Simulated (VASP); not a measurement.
# BaZnPF: phonons from a supercell, part 3 of 4

Aim: the phonon dispersion and thermal properties of BaZnPF. The start is a cell from a database of measured crystal structures.

VASP 6.6.1; LDA; plane waves and PAW (Ba_sv, Zn, P, F).

So far. Step 3 (Relax the host again, on a new basis): The start already met the threshold, so nothing moved. Step 4 (Tight relaxation): The run ended after 5 ionic steps, 0.000 eV below its first step, once forces and stress met EDIFFG = -0.002. The relaxed cell has a = 4.063, c = 9.292 Å (conventional setting).

## 5. Born charges and dielectric tensor

In a polar insulator long-range dipole fields split longitudinal from transverse optical modes; these two tensors supply that term.

Contents of INCAR:

```
SYSTEM = BaZnPF
PREC = Accurate
ENCUT = 480
EDIFF = 1E-08
NELM = 120
ISMEAR = 0
SIGMA = 0.05
LREAL = .FALSE.
ALGO = Normal
GGA = CA
NBANDS = 42
LWAVE = .FALSE.
LCHARG = .FALSE.
KPAR = 4
LASPH = .TRUE.
LEPSILON = .TRUE.
```

Contents of POSCAR:

```
BaZnPF
1.0
    4.0633762016      0.0000000000      0.0000000000
    0.0000000000      4.0633762016      0.0000000000
    0.0000000000      0.0000000000      9.2920739892
Ba Zn P F
2 2 2 2
Direct
    0.0000000000      0.5000000000      0.6709284882
    0.5000000000      0.0000000000      0.3290715118
    0.0000000000      0.0000000000      0.0000000000
    0.5000000000      0.5000000000      0.0000000000
    0.5000000000      0.0000000000      0.8509649393
    0.0000000000      0.5000000000      0.1490350607
    0.0000000000      0.0000000000      0.5000000000
    0.5000000000      0.5000000000      0.5000000000
```

Contents of KPOINTS:

```
Automatic mesh
0
Gamma
7 7 3
0 0 0
```

The projector-augmented-wave data sets are Ba_sv, Zn, P and F (LDA family, release 64).

On the command line:

```sh
$ mpirun -np 4 vasp_std
```

The program printed:

```text
[... set-up lines as in an earlier step ...]
 entering main loop
       N       E                     dE             d eps       ncg     rms          rms(c)
DAV:   1     0.643595407584E+03    0.64360E+03   -0.30155E+04  1680   0.165E+03
DAV:   2     0.393109777948E+02   -0.60428E+03   -0.57432E+03  1810   0.409E+02
DAV:   3    -0.393853198034E+02   -0.78696E+02   -0.77774E+02  1946   0.159E+02
DAV:   4    -0.435041467535E+02   -0.41188E+01   -0.41070E+01  2304   0.313E+01
DAV:   5    -0.436441934338E+02   -0.14005E+00   -0.13998E+00  2408   0.568E+00    0.128E+01
DAV:   6    -0.403725552767E+02    0.32716E+01   -0.13515E+01  2248   0.488E+01    0.883E+00
DAV:   7    -0.403704759380E+02    0.20793E-02   -0.31240E+00  1974   0.106E+01    0.473E+00
DAV:   8    -0.403038101549E+02    0.66666E-01   -0.20689E-01  2088   0.275E+00    0.125E+00
DAV:   9    -0.402932647361E+02    0.10545E-01   -0.39872E-02  2584   0.178E+00    0.237E-01
DAV:  10    -0.402938059934E+02   -0.54126E-03   -0.74035E-03  2014   0.429E-01    0.192E-01
DAV:  11    -0.402938722392E+02   -0.66246E-04   -0.13153E-03  2152   0.279E-01    0.661E-02
DAV:  12    -0.402937930598E+02    0.79179E-04   -0.53890E-04  2376   0.233E-01    0.155E-02
DAV:  13    -0.402937964063E+02   -0.33465E-05   -0.62251E-05  2072   0.383E-02    0.989E-03
DAV:  14    -0.402937966435E+02   -0.23724E-06   -0.61518E-06  2392   0.140E-02    0.200E-03
DAV:  15    -0.402937966071E+02    0.36461E-07   -0.74457E-07  1960   0.436E-03    0.105E-03
DAV:  16    -0.402937966120E+02   -0.49540E-08   -0.10083E-07  2160   0.165E-03    0.397E-04
DAV:  17    -0.402937966114E+02    0.64938E-09   -0.17953E-08  1456   0.998E-04
   1 F= -.40293797E+02 E0= -.40293796E+02  d E =-.628647E-06
 Linear response reoptimize wavefunctions to high precision
DAV:   1    -0.402937966115E+02   -0.17553E-09   -0.27902E-09  1176   0.518E-04
DAV:   2    -0.402937966116E+02   -0.33651E-10   -0.49788E-10  1046   0.125E-04
 Linear response G [H, r] |phi>, progress :
  Direction:   1
       N       E                     dE             d eps       ncg     rms
RMM:   1    -0.203033125743E+03   -0.20303E+03    0.11120E+03  3414   0.114E+02
RMM:   2    -0.196677381912E+03    0.63557E+01   -0.82831E+01  2999   0.337E+01
RMM:   3    -0.197691560392E+03   -0.10142E+01   -0.14330E+01  3552   0.101E+01
RMM:   4    -0.198067798896E+03   -0.37624E+00   -0.35471E+00  3942   0.359E+00
RMM:   5    -0.198126382399E+03   -0.58584E-01   -0.60294E-01  4070   0.142E+00
RMM:   6    -0.198139795852E+03   -0.13413E-01   -0.14320E-01  4185   0.624E-01
RMM:   7    -0.198142480585E+03   -0.26847E-02   -0.22736E-02  4192   0.289E-01
RMM:   8    -0.198143969488E+03   -0.14889E-02   -0.16451E-02  4288   0.140E-01
RMM:   9    -0.198143713638E+03    0.25585E-03    0.48884E-03  4264   0.744E-02
RMM:  10    -0.198143602210E+03    0.11143E-03   -0.77649E-03  4215   0.452E-02
RMM:  11    -0.198143562803E+03    0.39407E-04   -0.24157E-03  4151   0.315E-02
RMM:  12    -0.198143521194E+03    0.41609E-04   -0.11240E-03  4121   0.243E-02
RMM:  13    -0.198143564746E+03   -0.43552E-04   -0.18844E-03  4080   0.204E-02
RMM:  14    -0.198143565166E+03   -0.42037E-06   -0.18751E-03  4038   0.182E-02
RMM:  15    -0.198143563534E+03    0.16327E-05   -0.13496E-03  3996   0.169E-02
RMM:  16    -0.198143558287E+03    0.52465E-05   -0.13139E-03  3947   0.162E-02
RMM:  17    -0.198143566197E+03   -0.79102E-05   -0.13191E-03  3966   0.158E-02
RMM:  18    -0.198143565625E+03    0.57254E-06   -0.13447E-03  3969   0.155E-02
 Linear response G [H, r] |phi>, progress :
  Direction:   2
       N       E                     dE             d eps       ncg     rms
RMM:   1    -0.227716328687E+03   -0.22772E+03    0.91130E+02  3496   0.112E+02
RMM:   2    -0.229389621440E+03   -0.16733E+01   -0.70765E+01  2897   0.317E+01
RMM:   3    -0.230328851609E+03   -0.93923E+00   -0.12301E+01  3400   0.948E+00
RMM:   4    -0.230561608033E+03   -0.23276E+00   -0.22371E+00  3739   0.298E+00
RMM:   5    -0.230611329304E+03   -0.49721E-01   -0.43661E-01  3920   0.114E+00
RMM:   6    -0.230620733845E+03   -0.94045E-02   -0.76916E-02  3970   0.473E-01
RMM:   7    -0.230622590438E+03   -0.18566E-02   -0.12525E-02  4070   0.217E-01
RMM:   8    -0.230623128621E+03   -0.53818E-03   -0.12343E-02  4129   0.105E-01
RMM:   9    -0.230623277489E+03   -0.14887E-03    0.20685E-02  4129   0.554E-02
RMM:  10    -0.230623285471E+03   -0.79819E-05   -0.54132E-03  4088   0.339E-02
RMM:  11    -0.230623219333E+03    0.66137E-04   -0.89665E-04  4045   0.239E-02
RMM:  12    -0.230623265143E+03   -0.45810E-04    0.83934E-04  4049   0.189E-02
RMM:  13    -0.230623244354E+03    0.20788E-04   -0.12357E-03  4030   0.162E-02
RMM:  14    -0.230623251507E+03   -0.71527E-05   -0.13824E-06  3971   0.148E-02
RMM:  15    -0.230623254999E+03   -0.34917E-05   -0.98368E-05  3958   0.139E-02
RMM:  16    -0.230623256168E+03   -0.11695E-05    0.14024E-04  3939   0.135E-02
RMM:  17    -0.230623256819E+03   -0.65053E-06   -0.51912E-06  3938   0.132E-02
RMM:  18    -0.230623257213E+03   -0.39443E-06    0.16030E-04  3922   0.130E-02
 Linear response G [H, r] |phi>, progress :
  Direction:   3
       N       E                     dE             d eps       ncg     rms
RMM:   1    -0.217689596505E+03   -0.21769E+03    0.10621E+03  3410   0.112E+02
RMM:   2    -0.211454950747E+03    0.62346E+01   -0.77195E+01  3062   0.313E+01
RMM:   3    -0.212721245859E+03   -0.12663E+01   -0.13394E+01  3457   0.975E+00
RMM:   4    -0.213097383862E+03   -0.37614E+00   -0.25751E+00  3748   0.328E+00
RMM:   5    -0.213149032908E+03   -0.51649E-01   -0.39270E-01  3878   0.125E+00
RMM:   6    -0.213159990111E+03   -0.10957E-01   -0.80171E-02  3950   0.526E-01
RMM:   7    -0.213161955706E+03   -0.19656E-02   -0.20224E-02  4039   0.235E-01
RMM:   8    -0.213162387455E+03   -0.43175E-03   -0.67193E-03  4093   0.114E-01
RMM:   9    -0.213162475787E+03   -0.88332E-04   -0.35297E-04  4085   0.593E-02
RMM:  10    -0.213162499413E+03   -0.23626E-04    0.91630E-04  4009   0.370E-02
RMM:  11    -0.213162505239E+03   -0.58257E-05   -0.21211E-04  3949   0.258E-02
RMM:  12    -0.213162508757E+03   -0.35187E-05   -0.37358E-04  3928   0.204E-02
RMM:  13    -0.213162508453E+03    0.30454E-06   -0.64273E-04  3896   0.176E-02
RMM:  14    -0.213162508862E+03   -0.40878E-06   -0.44914E-04  3884   0.160E-02
RMM:  15    -0.213162508492E+03    0.36952E-06   -0.29765E-04  3879   0.152E-02
RMM:  16    -0.213162508603E+03   -0.11133E-06   -0.31048E-04  3854   0.147E-02
RMM:  17    -0.213162508608E+03   -0.47824E-08   -0.54694E-04  3830   0.144E-02
RMM:  18    -0.213162509113E+03   -0.50457E-06   -0.38460E-04  3797   0.142E-02
[...]
RMM:   9    -0.521113654203E+01   -0.12572E-05   -0.56412E-05  3929   0.448E-03
RMM:  10    -0.521113693737E+01   -0.39534E-06   -0.86643E-05  3753   0.281E-03
RMM:  11    -0.521113703735E+01   -0.99985E-07   -0.12887E-05  3610   0.200E-03
RMM:  12    -0.521113706299E+01   -0.25642E-07   -0.12002E-05  3443   0.158E-03
RMM:  13    -0.521113707114E+01   -0.81500E-08   -0.16206E-05  3274   0.135E-03
RMM:  14    -0.521113707247E+01   -0.13259E-08   -0.17391E-05  3169   0.122E-03
RMM:  15    -0.521113708111E+01   -0.86398E-08   -0.14711E-05  3135   0.115E-03
RMM:  16    -0.521113709210E+01   -0.10995E-07   -0.64127E-06  3107   0.111E-03
RMM:  17    -0.521113711066E+01   -0.18559E-07   -0.77962E-06  3071   0.109E-03
RMM:  18    -0.521113708987E+01    0.20795E-07   -0.10618E-05  3065   0.108E-03
 change of polarisation eV/A/(eV/A) component  2 :     0.451    10.422     0.066
 dielectric tensor                  component  2 :     0.532    13.292     0.078
 Linear response to external field (no local field effect), progress :
  Direction:   3
       N       E                     dE             d eps       ncg     rms          rms(c)
RMM:   1    -0.248824921601E+01   -0.24882E+01   -0.95126E+00  3180   0.512E+00
RMM:   2    -0.262793367899E+01   -0.13968E+00   -0.22855E-01  3233   0.145E+00
RMM:   3    -0.264164254185E+01   -0.13709E-01   -0.73104E-02  3711   0.465E-01
RMM:   4    -0.264371462646E+01   -0.20721E-02   -0.95060E-03  3917   0.162E-01
RMM:   5    -0.264409118942E+01   -0.37656E-03   -0.22479E-03  3997   0.660E-02
RMM:   6    -0.264415394682E+01   -0.62757E-04   -0.50681E-04  4055   0.282E-02
RMM:   7    -0.264416862901E+01   -0.14682E-04   -0.28089E-04  4034   0.136E-02
RMM:   8    -0.264417205364E+01   -0.34246E-05   -0.57004E-05  3941   0.692E-03
RMM:   9    -0.264417300841E+01   -0.95477E-06   -0.66896E-05  3790   0.382E-03
RMM:  10    -0.264417319648E+01   -0.18807E-06   -0.36600E-05  3653   0.246E-03
RMM:  11    -0.264417326395E+01   -0.67465E-07   -0.19764E-05  3414   0.178E-03
RMM:  12    -0.264417328078E+01   -0.16840E-07   -0.97088E-06  3263   0.147E-03
RMM:  13    -0.264417328910E+01   -0.83192E-08   -0.12769E-05  3105   0.130E-03
RMM:  14    -0.264417329344E+01   -0.43406E-08   -0.87066E-06  3027   0.121E-03
RMM:  15    -0.264417329255E+01    0.89675E-09   -0.10272E-05  2984   0.116E-03
RMM:  16    -0.264417329430E+01   -0.17504E-08   -0.12437E-05  2932   0.114E-03
RMM:  17    -0.264417329721E+01   -0.29082E-08   -0.81004E-06  2905   0.112E-03
 change of polarisation eV/A/(eV/A) component  3 :     0.034     0.066     5.288
 dielectric tensor                  component  3 :     0.040     0.078     7.237
 Linear response to external field, progress :
  Direction:   1
       N       E                     dE             d eps       ncg     rms          rms(c)
RMM:   1    -0.342662036785E+01   -0.34266E+01   -0.15695E+01  5013   0.502E+00
RMM:   2    -0.379389376867E+01   -0.36727E+00   -0.33876E-01  5442   0.136E+00    0.267E+00
RMM:   3    -0.356549628682E+01    0.22840E+00   -0.40746E-01  4879   0.172E+00    0.134E+00
RMM:   4    -0.361031396993E+01   -0.44818E-01   -0.25942E-01  4959   0.141E+00    0.414E-01
RMM:   5    -0.365257764645E+01   -0.42264E-01   -0.23935E-02  5467   0.448E-01    0.931E-02
RMM:   6    -0.365406874848E+01   -0.14911E-02   -0.47771E-03  5810   0.178E-01    0.475E-02
RMM:   7    -0.365670191538E+01   -0.26332E-02   -0.13718E-03  5604   0.728E-02    0.115E-02
RMM:   8    -0.365690176557E+01   -0.19985E-03   -0.40376E-04  6408   0.328E-02    0.602E-03
RMM:   9    -0.365696569454E+01   -0.63929E-04   -0.34019E-04  6056   0.164E-02    0.232E-03
RMM:  10    -0.365703430107E+01   -0.68607E-04   -0.14973E-04  6408   0.875E-03    0.216E-03
RMM:  11    -0.365701304948E+01    0.21252E-04   -0.62272E-05  5966   0.518E-03    0.230E-04
RMM:  12    -0.365700839607E+01    0.46534E-05   -0.26193E-05  6578   0.283E-03    0.285E-04
RMM:  13    -0.365700767675E+01    0.71932E-06   -0.19727E-05  6191   0.188E-03    0.546E-05
RMM:  14    -0.365700583172E+01    0.18450E-05   -0.15518E-05  6199   0.144E-03    0.528E-05
RMM:  15    -0.365700574897E+01    0.82753E-07   -0.10853E-05  5669   0.123E-03    0.259E-05
RMM:  16    -0.365700592901E+01   -0.18004E-06   -0.10416E-05  5642   0.113E-03    0.158E-05
RMM:  17    -0.365700586294E+01    0.66064E-07   -0.95196E-06  5191   0.107E-03    0.978E-06
 change of polarisation eV/A/(eV/A) component  1 :     6.954     0.101    -0.019
 dielectric tensor                  component  1 :     9.202     0.119    -0.022
 Linear response to external field, progress :
  Direction:   2
       N       E                     dE             d eps       ncg     rms          rms(c)
RMM:   1    -0.342661487139E+01   -0.34266E+01   -0.15695E+01  5013   0.502E+00
RMM:   2    -0.379389313023E+01   -0.36728E+00   -0.33880E-01  5439   0.136E+00    0.267E+00
RMM:   3    -0.356547124056E+01    0.22842E+00   -0.40769E-01  4879   0.172E+00    0.134E+00
RMM:   4    -0.361029981309E+01   -0.44829E-01   -0.25954E-01  4957   0.141E+00    0.414E-01
RMM:   5    -0.365259748435E+01   -0.42298E-01   -0.23948E-02  5466   0.448E-01    0.932E-02
RMM:   6    -0.365406119082E+01   -0.14637E-02   -0.47394E-03  5809   0.177E-01    0.474E-02
RMM:   7    -0.365669597199E+01   -0.26348E-02   -0.12438E-03  5608   0.726E-02    0.116E-02
RMM:   8    -0.365689458692E+01   -0.19861E-03   -0.36048E-04  6404   0.327E-02    0.600E-03
RMM:   9    -0.365696031428E+01   -0.65727E-04   -0.17178E-04  6050   0.164E-02    0.231E-03
RMM:  10    -0.365702482857E+01   -0.64514E-04   -0.10528E-04  6414   0.865E-03    0.208E-03
RMM:  11    -0.365700839996E+01    0.16429E-04   -0.47675E-05  5993   0.508E-03    0.229E-04
RMM:  12    -0.365700260159E+01    0.57984E-05   -0.13531E-05  6567   0.279E-03    0.284E-04
RMM:  13    -0.365700223731E+01    0.36428E-06    0.21298E-06  6214   0.186E-03    0.525E-05
RMM:  14    -0.365700026543E+01    0.19719E-05    0.49837E-06  6151   0.143E-03    0.380E-05
RMM:  16    -0.365700028478E+01   -0.23588E-06    0.56770E-07  5586   0.113E-03    0.739E-06
 change of polarisation eV/A/(eV/A) component  2 :     0.098     6.954     0.046
 dielectric tensor                  component  2 :     0.115     9.202     0.055
 Linear response to external field, progress :
  Direction:   3
       N       E                     dE             d eps       ncg     rms          rms(c)
RMM:   1    -0.248824921601E+01   -0.24882E+01   -0.95126E+00  3180   0.512E+00
RMM:   2    -0.262793420428E+01   -0.13968E+00   -0.22856E-01  3230   0.145E+00    0.279E+00
RMM:   3    -0.183991092468E+01    0.78802E+00   -0.14114E+00  2970   0.249E+00    0.115E+00
RMM:   4    -0.177687011126E+01    0.63041E-01   -0.34703E-01  3148   0.140E+00    0.649E-01
RMM:   5    -0.179638290875E+01   -0.19513E-01   -0.69372E-02  3164   0.685E-01    0.242E-01
RMM:   6    -0.180507416515E+01   -0.86913E-02   -0.13994E-02  3457   0.231E-01    0.120E-01
RMM:   7    -0.180929962999E+01   -0.42255E-02   -0.42103E-03  3365   0.109E-01    0.344E-02
RMM:   8    -0.181019041979E+01   -0.89079E-03   -0.15994E-03  3788   0.399E-02    0.916E-03
RMM:   9    -0.181020384418E+01   -0.13424E-04   -0.77687E-04  3822   0.160E-02    0.353E-03
RMM:  10    -0.181025658133E+01   -0.52737E-04   -0.47806E-04  3776   0.766E-03    0.198E-03
RMM:  11    -0.181023569019E+01    0.20891E-04   -0.21263E-04  3843   0.416E-03    0.477E-04
RMM:  12    -0.181024417694E+01   -0.84867E-05   -0.20640E-04  3943   0.247E-03    0.183E-04
RMM:  13    -0.181024022197E+01    0.39550E-05   -0.15734E-04  3930   0.169E-03    0.779E-05
RMM:  14    -0.181023531307E+01    0.49089E-05   -0.10443E-04  3901   0.137E-03    0.631E-05
RMM:  15    -0.181022787950E+01    0.74336E-05   -0.38284E-05  3578   0.122E-03    0.176E-05
RMM:  16    -0.181022821668E+01   -0.33718E-06   -0.53968E-05  3314   0.114E-03    0.129E-05
RMM:  17    -0.181022522122E+01    0.29955E-05   -0.25890E-05  3122   0.110E-03    0.550E-06
 change of polarisation eV/A/(eV/A) component  3 :     0.037     0.060     3.409
 dielectric tensor                  component  3 :     0.043     0.071     5.020
 Born effective charges drift removed
```

The job ended after 8.7 min (4 MPI ranks of Intel Xeon 6975P-C (Granite Rapids), shared host; peak memory 2.2 GiB).

From OUTCAR (step 5):

```text
   ENCUT  =  480.0 eV  35.28 Ry    5.94 a.u.   7.26  7.26 16.60*2*pi/ulx,y,z

   NELECT =      68.0000    total number of electrons

  Total       -0.0149681     -0.0149681     -0.0089886      0.0000000      0.0000000     -0.0000000
  in kB       -0.1563115     -0.1563115     -0.0938673      0.0000000      0.0000000     -0.0000000
  external PRESSURE =      -0.1354968 kB  Pullay stress =       0.0000000 kB

 POSITION                                       TOTAL-FORCE (eV/Angst)
 -----------------------------------------------------------------------------------
      0.00000      2.03169      6.23432        -0.000000      0.000000     -0.000825
      2.03169      0.00000      3.05776        -0.000000      0.000000      0.000825
      0.00000      0.00000      0.00000        -0.000000     -0.000000      0.000000
      2.03169      2.03169      0.00000         0.000000      0.000000      0.000000
      2.03169      0.00000      7.90723         0.000000      0.000000      0.000284
      0.00000      2.03169      1.38484         0.000000     -0.000000     -0.000284
      0.00000      0.00000      4.64604        -0.000000      0.000000      0.000000
      2.03169      2.03169      4.64604        -0.000000     -0.000000      0.000000
 -----------------------------------------------------------------------------------
    total drift:                                0.000000      0.000000      0.000000

 MACROSCOPIC STATIC DIELECTRIC TENSOR (including local field effects in DFT)
 ------------------------------------------------------
           9.201962     0.000000     0.000000
           0.000000     9.201962     0.000000
           0.000000     0.000000     5.020339
 ------------------------------------------------------

 PIEZOELECTRIC TENSOR (including local field effects)  for field in x, y, z        (C/m^2)
          XX          YY          ZZ          XY          YZ          ZX
  --------------------------------------------------------------------------------
  x     0.00000     0.00000     0.00000     0.00000     0.00000     0.00000
  y     0.00000     0.00000    -0.00000     0.00000     0.00000     0.00000
  z     0.00000     0.00000     0.00000     0.00000     0.00000     0.00000

 BORN EFFECTIVE CHARGES (including local field effects) (in |e|, cummulative output)
 ---------------------------------------------------------------------------------
 ion    1
    1     2.72594     0.00000    -0.00000
    2     0.00000     2.72594     0.00000
    3     0.00000     0.00000     3.69079
 ion    2
    1     2.72594     0.00000     0.00000
    2     0.00000     2.72594     0.00000
    3     0.00000     0.00000     3.69079
 ion    3
    1     2.21689     0.00000     0.00000
    2     0.00000     2.21689     0.00000
    3     0.00000     0.00000     0.43609
 ion    4
    1     2.21689     0.00000     0.00000
    2     0.00000     2.21689     0.00000
    3     0.00000     0.00000     0.43609
 ion    5
    1    -3.56771     0.00000     0.00000
    2     0.00000    -3.56771    -0.00000
    3     0.00000     0.00000    -1.47150
 ion    6
    1    -3.56771     0.00000     0.00000
    2     0.00000    -3.56771     0.00000
    3     0.00000     0.00000    -1.47150
[...]
2     0.00000    -1.37513     0.00000
    3     0.00000     0.00000    -2.65537

[... 5 parts as in an earlier step ...]

[... 5 further parts left out ...]
```

Energies printed during the response cycles are not total energies of the cell. With a direct gap this small, the dielectric response converges slowly with the mesh, so tensor and charges are uncertain; a mesh that holds the point of the least gap tends to give too large a tensor.

Numbers from this step:

```yaml
pressure: -0.01355 GPa
```

Electronic dielectric tensor with local fields:

```
9.20 0.00 0.00
0.00 9.20 0.00
0.00 0.00 5.02
```

Born effective charge (e), principal values of the symmetric part by kind of site:

```csv
atom,atoms with these values,low,middle,high,mean
Ba1,2,2.73,2.73,3.69,3.05
Zn3,2,0.44,2.22,2.22,1.62
P5,2,-3.57,-3.57,-1.47,-2.87
F7,2,-2.66,-1.38,-1.38,-1.80
```

In full for F7:

```
-1.38  0.00  0.00
 0.00 -1.38  0.00
 0.00  0.00 -2.66
```

## Correction: too coarse a k mesh for the dielectric tensor

The dielectric tensor of the dielectric run in step 5 comes from a 7×7×3 mesh. It converges far more slowly with the k mesh than the energy does, because the transitions with the least energy weigh most and often lie in a small part of the zone. VASP doesn't warn of that, so only denser meshes can show it.

The rerun has a denser mesh.

KPOINTS:

```
Automatic mesh
0
Gamma
14 14 6
0 0 0
```

VASP rounds the bands to 44 for these ranks. Before and after:

| run | k mesh | ε∞ xx | Born charge xx of the first Ba (e) | Born charge xx of the first Zn (e) | Born charge xx of the first P (e) | wall time |
| --- | --- | --- | --- | --- | --- | --- |
| first run | 7×7×3 | 9.202 | 2.726 | 2.217 | -3.568 | 8.7 min |
| the same again | 7×7×3 | 9.202 | 2.726 | 2.217 | -3.568 | 2.8 min |
| test | 11×11×5 | 8.660 | 2.671 | 2.168 | -3.435 | 7.5 min |
| rerun | 14×14×6 | 8.595 | 2.666 | 2.164 | -3.424 | 17 min |

The last two rows agree within 0.065 in ε∞ and 0.011 e, so these results are converged in this setting to about that. The first run was on 4 MPI ranks of Intel Xeon 6975P-C (Granite Rapids), shared host. The new runs used another build of VASP 6.6.1, on 16 MPI ranks of AMD EPYC (Zen 4) in a virtual machine, shared host.

ε∞ xx goes from 9.202 to 8.595 (-6.6 %), the Born charge xx of the first Ba goes from 2.726 to 2.666 e (-2.2 %) and the Born charge xx of the first Zn goes from 2.217 to 2.164 e (-2.4 %). The new values replace the first ones. The other numbers above are still those of the first settings.

(Continued in part 4 of 4.)

[Lines on the potential files, build, host, timing and source positions are cut from VASP's logs without a mark.]

[Logs are printed without paths, hosts, clocks, repeated set-up lines and the standing remarks that a program may print on its own settings, such as how far it seeks lower states.]

[Hosts, paths, dates, database ids (printed as entryN), source tags and the programs' standing remarks are cut or masked in the printed files.]

[Runs that stopped without an error message from VASP are left out.]
